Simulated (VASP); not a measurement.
The system is Co.

```
CELL_PARAMETERS angstrom
2.53635 -1.51259 0.00000
2.53635 1.51259 0.00000
-1.41668 0.00000 6.56686
ATOMIC_POSITIONS crystal
Co 0.05040 0.05040 0.09960
Co 0.94960 0.94960 0.90040
Co 0.50500 0.50500 0.60000
Co 0.49500 0.49500 0.40000
```

* Program: VASP 6.6.1
* Task: relaxation of cell and atoms
* Functional: PBE
* Potentials or basis: VASP PAW PBE potentials, release 64 (Co)
* Cutoff: 600 eV
* k mesh: 6 × 6 × 4
* Occupations: gaussian, width 0.1 eV
* Spin: no spin polarisation

At the start: pressure 43.5 GPa; volume 12.60 Å³/atom.

Question: Where does the relaxation end?

Answer: Over 48 steps the energy falls by 4822.2 meV/atom and the volume is 10.29 Å³/atom (-18.3 %); space group Fm-3m (No. 225, to 0.05 Å).

The path:
| step | energy change (eV) | largest force (eV/Å) | pressure (GPa) | volume (Å³) |
| --- | --- | --- | --- | --- |
| 1 | 0.0000 | 22.6285 | 43.54 | 50.39 |
| 3 | -5.5326 | 12.0601 | 58.70 | 74.94 |
| 5 | -13.1812 | 0.3389 | -29.65 | 79.02 |
| 7 | -13.2664 | 1.6637 | -19.87 | 78.24 |
| 9 | -15.0960 | 4.8577 | 17.69 | 56.84 |
| 11 | -16.8797 | 1.0175 | 8.88 | 48.42 |
| 13 | -16.9539 | 0.6096 | 12.00 | 45.73 |
| 15 | -18.1165 | 0.2569 | -19.56 | 48.00 |
| 17 | -18.7077 | 0.6158 | -8.02 | 43.73 |
| 19 | -18.7893 | 0.4063 | -2.13 | 42.48 |
| 21 | -18.8053 | 0.4733 | 1.85 | 41.78 |
| 23 | -18.8383 | 0.2799 | -1.31 | 42.26 |
| 25 | -18.8628 | 0.3743 | 2.50 | 41.57 |
| 27 | -18.8960 | 0.4585 | 0.95 | 41.78 |
| 29 | -18.9662 | 0.8067 | -5.00 | 42.68 |
| 31 | -18.9816 | 0.7779 | -3.82 | 42.45 |
| 33 | -19.0555 | 0.9298 | -2.07 | 41.97 |
| 35 | -19.1946 | 0.6691 | 1.32 | 41.11 |
| 37 | -19.2201 | 0.4737 | 4.01 | 40.62 |
| 39 | -19.2548 | 0.3417 | -2.51 | 41.61 |
| 41 | -19.2729 | 0.2398 | 0.88 | 41.03 |
| 43 | -19.2863 | 0.0940 | -0.70 | 41.26 |
| 45 | -19.2878 | 0.0624 | 0.57 | 41.04 |
| 47 | -19.2886 | 0.0527 | -0.15 | 41.17 |
| 48 | -19.2889 | 0.0388 | -0.03 | 41.15 |

Final structure:
```
CELL_PARAMETERS angstrom
2.11815 -1.22375 -0.05893
2.11815 1.22375 -0.05893
-1.19264 0.00000 7.97004
ATOMIC_POSITIONS crystal
Co 0.12452 0.12452 0.37510
Co 0.87548 0.87548 0.62490
Co 0.62697 0.62697 0.87482
Co 0.37303 0.37303 0.12518
```

Caveat: the k points lie up to 0.50 Å⁻¹ apart in the final cell; the volume moved by over 15 % at a fixed basis, so the end points are rough; the run has no spin polarisation.

Run time: the PBE cell relaxation behind this (4 atoms in its input) took 39 min of wall time on one MPI rank of Intel Xeon Platinum 8488C (Sapphire Rapids). Launch command: `mpirun -np 1 vasp_std > vasp.out`. The host was shared with other jobs, which can slow a run.

Follow-up:

There is a warning in the output of the VASP run above:

```
Your highest band is occupied at some k-points! Unless you are
performing a calculation for an insulator or semiconductor, without
unoccupied bands, you have included TOO FEW BANDS!! Please increase
the parameter NBANDS in file INCAR to ensure that the highest band
is unoccupied at all k-points. It is always recommended to include
a few unoccupied bands to accelerate the convergence of
molecular-dynamics runs (even for insulators or semiconductors),
since the presence of unoccupied bands improves wavefunction
prediction and helps to suppress 'band-crossings'.
```

With 22 bands the highest one wasn't always empty. A run without an empty band can't tell whether further states should be occupied, and if they should, its results are off.

The run was repeated with this line in the INCAR, and nothing else changed:

```
NBANDS = 31
```

The warning no longer appears.

|  | first run | second run |
| --- | --- | --- |
| relaxed volume per atom (Å³) | 10.29 | 10.29 |

Here the values hardly move, which could only be known by checking.

Both runs used VASP 6.6.1, the later one in a build with local bug fixes. The second took 30 min on one core of an Intel Xeon 6975P-C, on a shared host.
